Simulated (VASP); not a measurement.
# PbS: G0W0 quasiparticle levels with PBE

PbS:

```
Pb S
1.0
     2.11266    1.21975    3.45192
    -2.11266    1.21975    3.45192
     0.00000   -2.43949    3.45192
Pb S
1 1
Cartesian
  0.0000 0.0000 10.1545
  0.0000 0.0000 4.9193
```

```yaml
Program: VASP 6.6.1
Task: G0W0 quasiparticle levels
Functional: PBE
Potentials_or_basis: VASP PAW PBE potentials, release 64 (Pb_d_GW, S_GW)
Cutoff: 500 eV
k_mesh: 4 × 4 × 4
Occupations: gaussian, width 0.01 eV
Spin: no spin polarisation
Dipole_correction: no
GW_scheme: G0W0
GW_iterations: 1
Cutoff_of_the_response_function: 120
Frequency_points: 48
Empty_bands: 159
Further_INCAR_settings: ALGO = EVGW0; EDIFF = 1e-08; NBANDS = 170
```

```json
{"Quasiparticle gap": "1.41 eV", "Least direct quasiparticle gap": "1.41 eV", "Band gap of the starting levels on the mesh": "0.46 eV", "Least direct gap of the starting levels on the mesh": "0.46 eV"}
```

Run time: 15 min on 1 thread of Intel(R) Xeon(R) Platinum 8488C (Sapphire Rapids) (shared host), peak memory 0.73 GiB.

Caveat: the k points lie up to 0.46 Å⁻¹ apart; screening cutoff and mesh are small and nothing is extrapolated, so the quasiparticle values aren't converged; spin-orbit coupling is left out, which moves the levels of the heavy elements.

Follow-up:

There is a warning in the output of the VASP run above:

```
Automatic setting of frequency mesh for GW failed. Frequency mesh
properly not suitable for determining QP energies. Consider
increasing number of kpoints.
```

The frequency grid, with NOMEGA = 48 and OMEGAMAX left to VASP, is too coarse for a Kohn–Sham gap of 0.46 eV. The warning speaks of k-points, but it appears when OMEGAMAX/NOMEGA is more than about half the Kohn–Sham gap, and a denser frequency grid ends it on the same k mesh.

So the calculation was run again with these lines in the INCAR, all else as before:

```
NOMEGA = 144
OMEGAMAX = 30
```

The warning no longer appears. A third run, with NOMEGA = 240, tests whether that is enough.

|  | first run | second run | third run |
| --- | --- | --- | --- |
| quasiparticle gap (eV) | 1.41 | 0.73 | 0.71 |

The coarse grid made the gap 0.68 eV wider than the second run's. Refining further moves it by only 0.02 eV, so about 0.71 eV is the value to keep from these settings. The k mesh, the bands and the response cutoff are unchanged, so this says nothing about their convergence.

All runs used VASP 6.6.1, the later ones in a build with local bug fixes that don't change this comparison. The second took 12 min on one core of an Intel Xeon Platinum 8259CL, on a shared host.

Command line:

```sh
cat potpaw_PBE.64/Pb_d_GW/POTCAR potpaw_PBE.64/S_GW/POTCAR > POTCAR
cp INCAR.step1 INCAR
mpirun -np 1 vasp_std > vasp.out
cp INCAR.step2 INCAR
mpirun -np 1 vasp_std > vasp.out
cp INCAR.step3 INCAR
mpirun -np 1 vasp_std > vasp.out
```
